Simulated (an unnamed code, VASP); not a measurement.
# LiPS3: VASP beside the unnamed code, part 2 of 2

One calculation is typed for both programs; each brings its own data sets. How far apart do they land? The cell is taken from a series of runs on this material, whose earlier steps may have relaxed, scaled, displaced or heated it; both programs get it as it stands.

VASP 6.6.1 and the unnamed code.

So far: Set-up; VASP: G0W0 gap, HSE06 form with 5 % exact exchange, screening 0.2078 1/A.

## Step 3: unnamed code: G0W0 gap, HSE06 form with 5 % exact exchange, screening 0.2078 1/A

Level of this step: the unnamed code beside VASP: G0W0 on Kohn-Sham DFT, plane waves, HSE06 form with 5 % exact exchange, screening 0.2078 1/A (unnamed code).

The unnamed code runs on its PAW soft_1 files.

The same cell, functional and mesh now go to the unnamed code, which takes its cutoff from its data sets.

input.yaml reads:

```yaml
crystal:
  lattice:
    - [5.5578, -3.5035, 0.0]
    - [5.5578, 3.5035, 0.0]
    - [-3.7957895619, 0.0, 5.3074392707]
  atoms:
    - { symbol: Li, position: [0.7591184309, 0.2408815691, 0.0] }
    - { symbol: Li, position: [0.2408815691, 0.7591184309, 0.0] }
    - { symbol: P, position: [0.1535229576, 0.1535229576, 0.5780140654] }
    - { symbol: P, position: [0.8464770424, 0.8464770424, 0.4219859346] }
    - { symbol: S, position: [0.2240344925, 0.7759655075, 0.5] }
    - { symbol: S, position: [0.7759655075, 0.2240344925, 0.5] }
    - { symbol: S, position: [0.197106774, 0.197106774, 0.3187113102] }
    - { symbol: S, position: [0.802893226, 0.802893226, 0.6812886898] }
    - { symbol: S, position: [0.3227742362, 0.3227742362, 0.940813349] }
    - { symbol: S, position: [0.6772257638, 0.6772257638, 0.059186651] }
kpoints:
  mp_grid: { grid: [2, 2, 2] }
hamiltonian:
  xc:
    exchange: pbe
    correlation: pbe
    exx: { coeff: 0.05, omega: 0.2078 }
  pseudopotentials: { kind: paw, paw: { folder: soft_1 } }
scf:
  occupations: { method: fixed }
gw:
  n_empty_bands: 862
  ecut_chi: 150.0
  qp_bands: [v3, c3]
  qp_kpoints: band_edges
  screening: { model: contour_deformation }
```

On the command line:

```sh
$ dft run input.yaml --threads 2 --pin off --max-ram 92160MiB --backend cuda --events-out ev --progress --plain --runs-dir out --devices 1 --max-vram 13GiB
```

Numbers of over 12 decimals in the logs are rounded to 6 here.

What it wrote:

```text
GPUs: using 1 of 1 available (devices: 1).
Engine: dft, x86_64-unknown-linux-gnu
Pseudopotentials: kind: paw
Pseudopotential: Li, paw, valence charge 3, recommended cutoff 420 eV (normal), soft_1/Li.paw
Pseudopotential: P, paw, valence charge 5, recommended cutoff 420 eV (normal), soft_1/P.paw
Pseudopotential: S, paw, valence charge 6, recommended cutoff 420 eV (normal), soft_1/S.paw
Functional definition: unnamed
  parameter a_1 = 0.05
  parameter omega_1 = 0.2078/angstrom
  exchange = pbe_x + (-a_1)*pbe_x_sr(omega_1) + a_1*exact_x_sr(omega_1)
  correlation = pbe_c
davidson cushion auto → on  (no smearing: the cushion is to keep the highest requested band from converging to the state above it; pin scf.eigensolver.cushion to override)
device memory: the entry about to start is reckoned to put 1.9 GiB on a device that reports 52.9 GiB free (of which the cap on the GPU budget leaves the run 13.0 GiB)
GPU FFT provider: cuFFT
GPU libraries: cuBLAS 13.8.2, cuFFT 12.4.0, cuSOLVER 12.3.4
Crystal: 10 atoms, lattice volume = 206.690 Å³
Basis set: ecut = 420 eV, 3981 PW (Γ)
Bands: 36, of which v1, the nominal top of the filled ones, is band 26 counted from 1 (25 counted from 0)
Symmetry: 4 space group operations
Space group: C2/m (ITA 12), of the structure as read, at distance tolerance 5.9e-5 Å
k-points: 6 of 8
Non-local potential: Li, projectors of the file, l = 0: 3, l = 1: 2, l = 2: 1
Non-local potential: P, projectors of the file, l = 0: 2, l = 1: 2, l = 2: 1
Non-local potential: S, projectors of the file, l = 0: 2, l = 1: 2, l = 2: 1
PAW form: soft (Blöchl's): semilocal exchange-correlation on the pseudo side does not see the compensation charge
PAW frozen core: P, regenerated for the run's functional, and the local potential with it (the file was generated under x = pbe(κ = 0.804, μ = 0.219515), c = pbe(β = 0.066725))
PAW frozen core: S, regenerated for the run's functional, and the local potential with it (the file was generated under x = pbe(κ = 0.804, μ = 0.219515), c = pbe(β = 0.066725))
PAW one-centre angular grid: Li, 110 points (default); XC on 160 Gauss nodes
PAW one-centre angular grid: P, 110 points (default); XC on 64 Gauss nodes
PAW one-centre angular grid: S, 110 points (default); XC on 64 Gauss nodes
Initial density: superposition of atomic densities (chi_scale 0.1, normalization cell, long waves kept (reshape's long-wave potential 0.03 eV rms))
Initial wavefunctions: pseudopotential atomic-orbital guess
GPU buffer pool allocated for 91125 grid points (all kernels)
GPU transforms: local potential and band sums: pruned to the plane-wave sphere, on 45×45×45
Functional: x = pbe(κ = 0.804, μ = 0.219515), c = pbe(β = 0.066725), warm-up for x = pbe(κ = 0.804, μ = 0.219515) + 0.05 (exact − pbe) at short range (hse, ω = 0.2078 Å⁻¹), c = pbe(β = 0.066725)
SCF iter   1: F=—  HF=-7340.496133 eV  |F-HF|=—  |Δ(HF+E_count)|=         —  Δρ=4.45e-2  dr2=6.16e0  ethr=1.00e-1  ⟨swp⟩=5.8  Hψ=771  notcnv=0
preconditioner: auto → none  [insulator: Δε(μ)=2.623 eV  Ē_g=10.375 eV  n_scr=34 (ndim 8)  ℏωp=17.9 eV  f_vac=0.000]
SCF iter   2: F=—  HF=-7339.093240 eV  |F-HF|=—  |Δ(HF+E_count)|=    1.40e0  Δρ=2.24e-2  dr2=1.62e0  ethr=1.19e-2  ⟨swp⟩=4.5  Hψ=636  notcnv=0  defer=1
SCF iter   3: F=—  HF=-7338.814022 eV  |F-HF|=—  |Δ(HF+E_count)|=   2.79e-1  Δρ=1.18e-2  dr2=3.59e-1  ethr=3.12e-3  ⟨swp⟩=3.7  Hψ=590  notcnv=0
SCF iter   4: F=—  HF=-7338.761938 eV  |F-HF|=—  |Δ(HF+E_count)|=   5.21e-2  Δρ=5.38e-3  dr2=5.63e-2  ethr=6.89e-4  ⟨swp⟩=3.0  Hψ=539  notcnv=0
iter 5 solved again at ethr=8.36e-6 eV; its pass at ethr=1.08e-4 eV (dr2=4.35e-3 eV) is discarded
SCF iter   5: F=—  HF=-7338.755407 eV  |F-HF|=—  |Δ(HF+E_count)|=   6.53e-3  Δρ=1.58e-3  dr2=4.25e-3  ethr=8.36e-6  ⟨swp⟩=3.2  Hψ=1066  notcnv=0  defer=1
SCF iter   6: F=-7338.755616 eV  HF=-7338.755506 eV  |F-HF|=1.10e-4  |Δ(HF+E_count)|=   9.93e-5  Δρ=3.75e-4  dr2=2.03e-4  ethr=8.17e-6  ⟨swp⟩=3.8  Hψ=538  notcnv=0  defer=1
SCF 1 stopped early in 6 iterations: F = -7338.755616 eV  dr2 = 2.03e-4
  greatest PAW one-centre occupation: 1.000 electrons in one spin orbital (limit 2), on the Li atom at site 1 (counted from 0), in its partial waves of l = 0
device memory: the entry about to start is reckoned to put 2.4 GiB on a device that reports 52.9 GiB free (of which the cap on the GPU budget leaves the run 13.0 GiB)
GPU FFT provider: cuFFT
GPU libraries: cuBLAS 13.8.2, cuFFT 12.4.0, cuSOLVER 12.3.4
Initial density: handed on by an earlier stage of this run
Initial wavefunctions: those handed on with the density
GPU buffer pool allocated for 91125 grid points (all kernels)
GPU transforms: local potential and band sums: pruned to the plane-wave sphere, on 45×45×45
Functional: x = pbe(κ = 0.804, μ = 0.219515) + 0.05 (exact − pbe) at short range (hse, ω = 0.2078 Å⁻¹), c = pbe(β = 0.066725)
[...]
SCF iter   5: F=—  HF=-7339.611761 eV  |F-HF|=—  |Δ(HF+E_count)|=   3.76e-6  Δρ=1.45e-5  dr2=9.47e-7  ethr=2.53e-8  ⟨swp⟩=3.0  Hψ=530  notcnv=0
SCF iter   6: F=-7339.611761 eV  HF=-7339.611761 eV  |F-HF|=3.77e-8  |Δ(HF+E_count)|=   1.52e-7  Δρ=3.48e-6  dr2=7.81e-8  ethr=1.58e-9  ⟨swp⟩=4.0  Hψ=629  notcnv=0
SCF 2 converged in 6 iterations: F = -7339.611761 eV  dr2 = 7.81e-8
hybrid outer 1: dexx = +1.806e-4 eV, tail = 1.76e-7 eV
GPU FFT provider: cuFFT
[...]
Exchange-term sweep: 0 of 6 (spin, k) points
Exchange-term sweep: 1 of 6 (spin, k) points
Exchange-term sweep: 2 of 6 (spin, k) points
Exchange-term sweep: 3 of 6 (spin, k) points
Exchange-term sweep: 4 of 6 (spin, k) points
Exchange-term sweep: 5 of 6 (spin, k) points
Exchange-term sweep: 6 of 6 (spin, k) points
G₀W₀ screening: q 1/6
[... further progress lines ...]
device memory: the entry about to start is reckoned to put 0.8 GiB on a device that reports 52.7 GiB free (of which the cap on the GPU budget leaves the run 13.0 GiB)
NSCF: frozen V_eff on 1 k-points
device memory: the entry about to start is reckoned to put 0.8 GiB on a device that reports 52.7 GiB free (of which the cap on the GPU budget leaves the run 13.0 GiB)
NSCF: frozen V_eff on 1 k-points
device memory: the entry about to start is reckoned to put 0.8 GiB on a device that reports 52.6 GiB free (of which the cap on the GPU budget leaves the run 13.0 GiB)
NSCF: frozen V_eff on 1 k-points
hybrid SCF converged: 2 outer / 8 inner (+6 warm-up), last move |dexx| = 1.53e-9 eV, tail = 9.71e-9 eV
Stability not checked: this state was not tested for a lower state beside it, because the functional holds exact exchange (a hybrid, or Hartree-Fock), whose exchange loop this test does not read (fock_operator; see scf.lower_state_search)
Free energy (F): -7339.611761 eV
Frozen-core exchange: fock
Harris-Foulkes:  -7339.611761 eV  (|F-HF|=3.14e-9)
Internal energy: -7339.611761 eV  (E = F + TS)
E sigma→0 (E₀):  -7339.611761 eV
Fermi energy:    3.694365 eV
--- Per-component energies (eV) ---
  E_band       = -273.854215
  E_kinetic    = 810.079036
  E_local      = -1403.287799  (includes V_loc(G=0)·N_el)
  E_nonlocal   = 229.513947
  E_hartree    = 427.225401
  E_xc         = -671.464286
  E_vxc        = -618.015119  (∫ρ·V_xc dr)
  E_exx        = -21.382146  (= α·E_x^exact, valence–valence)
  E_paw        = -4821.348548  (= ΣΔE_a)
  E_vpaw       = -103.831081  (= ΣTr[D̂ρ^β])
  E_aug_tail   = 0.000510  (compensation charges beyond the density's cutoff)
  E_ewald      = -1888.804300
  E_core_change = -0.143577  (= ΣΔE_core)
  E_smearing   = -0.000000  (= −TS)
  E_closure    = 0.000000  (closes the sum)
  Σ components = -7339.611761   (vs F -7339.611761, Δ=0.00e0)
--- Band table (eV; the first three rows and the last of 6) ---
  k-point 0: bands = [... 22 lower, 2.8979, 3.1713, 3.2729, 3.6944, 6.0099, 6.5590, 6.8906, 7.7391, ... 2 higher]
  k-point 1: bands = [... 22 lower, 2.9566, 2.9576, 2.9934, 2.9935, 5.6221, 6.5143, 6.6648, 7.8629, ... 2 higher]
  k-point 2: bands = [... 22 lower, 2.6496, 2.9527, 3.0836, 3.1936, 5.8450, 6.7850, 7.0447, 7.6995, ... 2 higher]
  k-point 5: bands = [... 22 lower, 2.9599, 2.9679, 3.0218, 3.1780, 6.3498, 6.6433, 7.3854, 7.7181, ... 2 higher]
  guard bands above this table: 4 of the run's 36 bands. The solve was not asked for them (output.publish_guard_bands: true or output.eigenvalues: true publishes all)
--- G₀W₀: contour deformation, 7 samples at zero and on the imaginary axis and 1 off it, 8 q-points, 862 empty bands' worth ---
  eigenvalues of the whole cell's RPA ε∞ on this k-mesh (on a slab, of 1 + 4πα/V) = 4.3514, 4.6645, 5.9134; static W/v taken at q = 0 is 0.202320
  gw.qp_kpoints: band_edges: 6 of 6 stored k-points solved, in 1 pass; an edge of the gap read off the rows below is read off those points alone
    ik  band        ε_KS         Σx   Σc(E_QP)       V_xc       Z   E_QP_lin       E_QP  E_QP is
     0    24      3.1713   -18.1314     1.8973   -15.4220  0.7505     2.3465     2.3593  root
     0    25      3.2729   -17.8262     1.9078   -15.0983  0.7501     2.4394     2.4529  root
     0    26      3.6944   -18.4725     2.0617   -15.5606  0.7510     2.8306     2.8442  root
     0    27      6.0099   -10.0626    -4.0732   -14.6073  0.7585     6.4855     6.4814  root
     0    28      6.5590    -9.0384    -4.0046   -13.4758  0.7698     6.9948     6.9918  root
     0    29      6.8906   -10.1640    -4.4318   -15.1577  0.7666     7.4582     7.4526  root
     1    24      2.9576   -17.8805     2.2682   -14.7296  0.7430     2.0562     2.0749  root
     1    25      2.9934   -17.9057     2.0381   -15.0310  0.7478     2.1421     2.1569  root
     1    26      2.9935   -17.9136     2.2172   -14.8331  0.7455     2.1133     2.1303  root
     1    27      5.6221    -9.4304    -4.1181   -14.0393  0.7640     6.1169     6.1129  root
     1    28      6.5143    -7.7188    -4.0618   -12.2072  0.7806     6.9436     6.9408  root
     1    29      6.6648    -8.7577    -4.0781   -13.2771  0.7683     7.1094     7.1061  root
     2    24      2.9527   -17.8321     2.2578   -14.6937  0.7444     2.0540     2.0722  root
     2    25      3.0836   -17.8557     2.1507   -14.8270  0.7468     2.1883     2.2055  root
     2    26      3.1936   -18.0591     2.1043   -15.1039  0.7478     2.3275     2.3428  root
     2    27      5.8450    -9.1982    -4.1567   -13.8459  0.7653     6.3401     6.3360  root
     2    28      6.7850    -8.6601    -4.0572   -13.1499  0.7680     7.2208     7.2175  root
     2    29      7.0447    -9.5167    -4.3875   -14.4664  0.7647     7.6129     7.6070  root
     3    24      2.9492   -17.8166     2.2466   -14.6892  0.7443     2.0503     2.0684  root
     3    25      3.0636   -18.0632     2.1526   -15.0463  0.7468     2.1831     2.1993  root
     3    26      3.3536   -18.2526     2.1400   -15.2509  0.7492     2.4767     2.4920  root
     3    27      5.9902    -9.3883    -4.1832   -14.0699  0.7616     6.4932     6.4886  root
     3    28      6.9617    -9.2125    -4.1427   -13.8176  0.7641     7.4281     7.4242  root
     3    29      6.9912    -8.7391    -4.2333   -13.4723  0.7697     7.4956     7.4911  root
[...]
4    28      7.0367    -8.6383    -4.1452   -13.2158  0.7670     7.4724     7.4690  root
     4    29      7.1500    -9.0439    -4.4723   -14.0971  0.7648     7.7374     7.7309  root
     5    24      2.9679   -17.9579     2.1890   -14.9176  0.7430     2.1003     2.1166  root
     5    25      3.0218   -17.8666     2.1450   -14.8583  0.7460     2.1422     2.1585  root
     5    26      3.1780   -18.2401     2.1793   -15.1990  0.7478     2.3008     2.3163  root
     5    27      6.3498    -9.8071    -4.2168   -14.5345  0.7568     6.8656     6.8604  root
     5    28      6.6433    -8.7265    -4.1028   -13.3004  0.7748     7.1180     7.1145  root
     5    29      7.3854    -9.1681    -4.2760   -13.9256  0.7599     7.8716     7.8669  root
```

Run time: 68 s. Hardware: 1 × NVIDIA H100 80GB HBM3 (shared by up to 6 runs) with 2 threads of AMD EPYC 7R13 (Zen 3), shared host; peak memory 2.2 GiB.

## Step 4: Differences

Known differences besides the potentials themselves: exact exchange at q = 0 is treated differently, which shows on coarse meshes; VASP keeps PBE cores, the unnamed code makes them for the functional; fixed occupations in the unnamed code, narrow Gaussian smearing in VASP; the cutoff is 420 eV in the unnamed code and 460 eV in VASP; the unnamed code integrates over frequency by contour deformation, VASP on a grid of NOMEGA points; the unnamed code's G0W0 levels solve the quasiparticle equation, VASP's are linearised. Total energies have different zeros and are not compared.

The two programs side by side:

```
                   quantity  unnamed  VASP  difference
  G0W0 gap on the mesh (eV)    3.27  3.72       -0.45
Kohn-Sham gap under it (eV)    1.93  2.81       -0.89
```

## Step 5: Outcome

| Item | Value |
| --- | --- |
| difference in G0W0 gap on the mesh (G0W0 gap, HSE06 form with 5 % exact exchange, screening 0.2078 1/A) | -0.45 eV |

**Reading.** The difference in G0W0 gap on the mesh is -0.45 eV (G0W0 gap, HSE06 form with 5 % exact exchange, screening 0.2078 1/A). Part of the difference in the G0W0 gap can come from VASP's linearised levels. How closely two codes agree says nothing of how well the functional describes the real material.

## Correction: the share of exact exchange, and the frequency grid

This part doesn't show the input or log of the main run discussed here.

The two programs did not start from the same functional. The comparison was meant to have 5 % exact exchange, as the headings say and as the unnamed code was given, but the INCAR of VASP's G0W0 run has AEXX = 0.25. That is a valid input, so VASP had no reason to object, and the first comparison says nothing about the programs. The ground state, the empty bands and the GW step all have to be run again with the right share.

The frequency grid is coarse too. With NOMEGA = 64 and the range left to VASP, the grid reaches 211 eV, and near 10 eV its points lie 1.12 eV apart. Unless CSHIFT is set, fewer frequencies also mean a wider broadening of the response, and a wide broadening shifts the quasiparticle levels.

The rerun takes more frequencies, sets the end of the grid's dense part (OMEGAMAX), and fixes CSHIFT so that grid and broadening can be tested one at a time. After a fresh ground state and empty bands, the GW step runs with these changes:

```diff
-AEXX = 0.25
+AEXX = 0.05
-HFSCREEN = 0.2
+HFSCREEN = 0.2078
-NOMEGA = 64
+NOMEGA = 384
+MAXMEM = 1400
+OMEGAMAX = 30
+CSHIFT = 0.2
```

MAXMEM only caps each rank's memory. Started by `mpirun -np 24 vasp_std`, it gives these band edges in OUTCAR:

```text
 k-point   1 :       0.0000    0.0000    0.0000
  band No.  KS-energies  QP-energies   sigma(KS)   V_xc(KS)     V^pw_x(r,r')   Z            occupation Imag(sigma)
    ...
     26       2.5623       1.7254     -14.5351     -13.4163     -16.3287       0.7481       2.0000       0.0228
    ...
 k-point   4 :       0.0000    0.0000    0.5000
  band No.  KS-energies  QP-energies   sigma(KS)   V_xc(KS)     V^pw_x(r,r')   Z            occupation Imag(sigma)
    ...
     27       4.4897       4.9849     -11.2037     -11.8561      -7.2553       0.7590       0.0000      -0.0528
```

The series that tests it:

| run | NOMEGA | OMEGAMAX (eV) | CSHIFT (eV) | spacing near 10 eV (eV) | gap (eV) |
| --- | --- | --- | --- | --- | --- |
| first run | 64 | default | default | 1.12 | 3.721 |
| with AEXX mended | 64 | default | default | 0.70 | 3.313 |
| test | 192 | 30 | 0.4 | 0.30 | 3.274 |
| test | 192 | 30 | 0.2 | 0.30 | 3.262 |
| rerun | 384 | 30 | 0.2 | 0.15 | 3.259 |

Doubling the grid from 192 to 384 points moves the gap by 3 meV. Halving the broadening from 0.4 to 0.2 eV moves it by 12 meV. So the frequency integration is now good to about 0.02 eV. The first run was on 1 × NVIDIA H100 80GB HBM3 (shared with other runs) with 1 MPI rank × 4 threads of AMD EPYC 7R13 (Zen 3), shared host. The new runs used another build of VASP 6.6.1, on 24 MPI ranks of AMD EPYC (Zen 4) in a virtual machine, shared host.

The quasiparticle gap on this mesh is 3.26 eV, not 3.72 eV: the first set-up put it 0.46 eV (14 %) too high. Convergence in the bands, the response cutoff and the k mesh is a separate matter, which this test doesn't settle.

Beside the unnamed code, whose run is unchanged:

| quantity (eV) | unnamed code | VASP, first | VASP, rerun | difference, first | difference, rerun |
| --- | --- | --- | --- | --- | --- |
| G0W0 gap | 3.27 | 3.72 | 3.26 | -0.45 | +0.01 |
| starting gap | 1.93 | 2.81 | 1.93 | -0.89 | 0.00 |

The two programs' G0W0 gaps were 0.45 eV apart, and now are 0.01 eV apart. Most of the first difference came from VASP's set-up.

[Lines on the potential files, build, host, timing and source positions are cut from VASP's logs without a mark.]

[Logs are printed without paths, hosts, clocks, repeated set-up lines and the standing remarks that a program may print on its own settings, such as how far it seeks lower states.]

[Hosts, paths, dates, database ids (printed as entryN), source tags and the programs' standing remarks are cut or masked in the printed files.]
